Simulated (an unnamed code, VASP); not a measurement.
## Fe9Co7: VASP beside the unnamed code

```
Fe Co
1.0
     5.67438    0.00000    0.00000
     0.00000    5.67438    0.00000
     0.00000    0.00000    5.67438
Fe Co
9 7
Direct
  0.74961 0.74961 0.74961
  0.25039 0.74961 0.74961
  0.25039 0.25039 0.25039
  0.74961 0.25039 0.74961
  0.74961 0.74961 0.25039
  0.74961 0.25039 0.25039
  0.25039 0.25039 0.74961
  0.25039 0.74961 0.25039
  0.00000 0.00000 0.00000
  0.00000 0.50000 0.50000
  0.50000 0.00000 0.00000
  0.50000 0.50000 0.00000
  0.50000 0.00000 0.50000
  0.00000 0.00000 0.50000
  0.50000 0.50000 0.50000
  0.00000 0.50000 0.00000
```

Alike in both runs: task single point; functional r2SCAN; k mesh 6 × 6 × 6; occupations gaussian, width 0.1 eV; collinear spin.

```csv
,VASP,unnamed code
version,VASP 6.6.1,unnamed code
potentials or method,"VASP PAW PBE potentials, release 64 (Fe, Co), cutoff 660 eV","scalar-relativistic, plane waves, PAW"
valence electrons in the cell,135,263
```

The unnamed code gave:

- gap on the k mesh at the Fermi level (eV): none
- pressure (GPa): 0.0
- rms of the force components (eV/Å): 0.000
- net moment per atom (μB): 2.40
- size of the moment on the site where the two differ most (μB): 2.65

**Question.** Which values does VASP return?

**Answer.** gap on the k mesh at the Fermi level (eV): none; pressure (GPa): -2.3; rms of the force components (eV/Å): 0.020; net moment per atom (μB): 2.30; size of the moment on the site where the two differ most (μB): 2.45.

The net moments are unlike, so the other rows may belong to different states. VASP's potentials were made for PBE, not for r2SCAN. Site moments also hang on the region over which each program counts them. Atom by atom the forces differ by 0.020 eV/Å (rms over components). A gap of «none» marks a metal or a gap that the smearing closes. VASP's potentials hold 135 valence electrons a cell and the unnamed code's 263, so a difference there can come from the potentials and not from the codes. The unnamed code's warnings: moment headroom below auto, stability check not made.

Noted on VASP's run: too few bands were computed for a metal, which may touch its energy and stress.

How long it took:

- unnamed code: 228 s of wall time on 4 threads of an Intel Xeon at 2.5 GHz (Skylake/Cascade Lake), started by `dft run input.yaml --threads 4 --pin off --max-ram 10240MiB --backend cpu --events-out ev --progress --plain --runs-dir out`.

Each time is that of a single run on a host shared with other jobs, which can slow it. A run may also have computed things that aren't shown. The unnamed code was a development build.

Refining the calculation:

The output of the VASP run above holds a warning:

```
Your highest band is occupied at some k-points! Unless you are
performing a calculation for an insulator or semiconductor, without
unoccupied bands, you have included TOO FEW BANDS!! Please increase
the parameter NBANDS in file INCAR to ensure that the highest band
is unoccupied at all k-points. It is always recommended to include
a few unoccupied bands to accelerate the convergence of
molecular-dynamics runs (even for insulators or semiconductors),
since the presence of unoccupied bands improves wavefunction
prediction and helps to suppress 'band-crossings'.
```

With 86 bands the highest one wasn't always empty. A run without an empty band can't tell whether further states should be occupied, and if they should, its results are off.

The run was repeated with this line in the INCAR, all else as before:

```
NBANDS = 121
```

The warning no longer appears.

|  | first run | second run |
| --- | --- | --- |
| energy per atom, σ → 0 (eV) | -14.0426 | -14.0691 |
| pressure (GPa) | -2.32 | -0.34 |
| size of the cell's net moment (μB) | 36.78 | 38.41 |
| largest force on an atom, counting any that are held fixed (eV/Å) | 0.049 | 0.002 |

With the change the net moment rises by 1.63 μB and the energy per atom falls by 0.0265 eV. As far as this setting goes, the second run's values are the better ones. The other settings and the input cell are as before, and weren't tested.

Both runs used VASP 6.6.1, the later one in a build with local bug fixes that don't change this comparison.
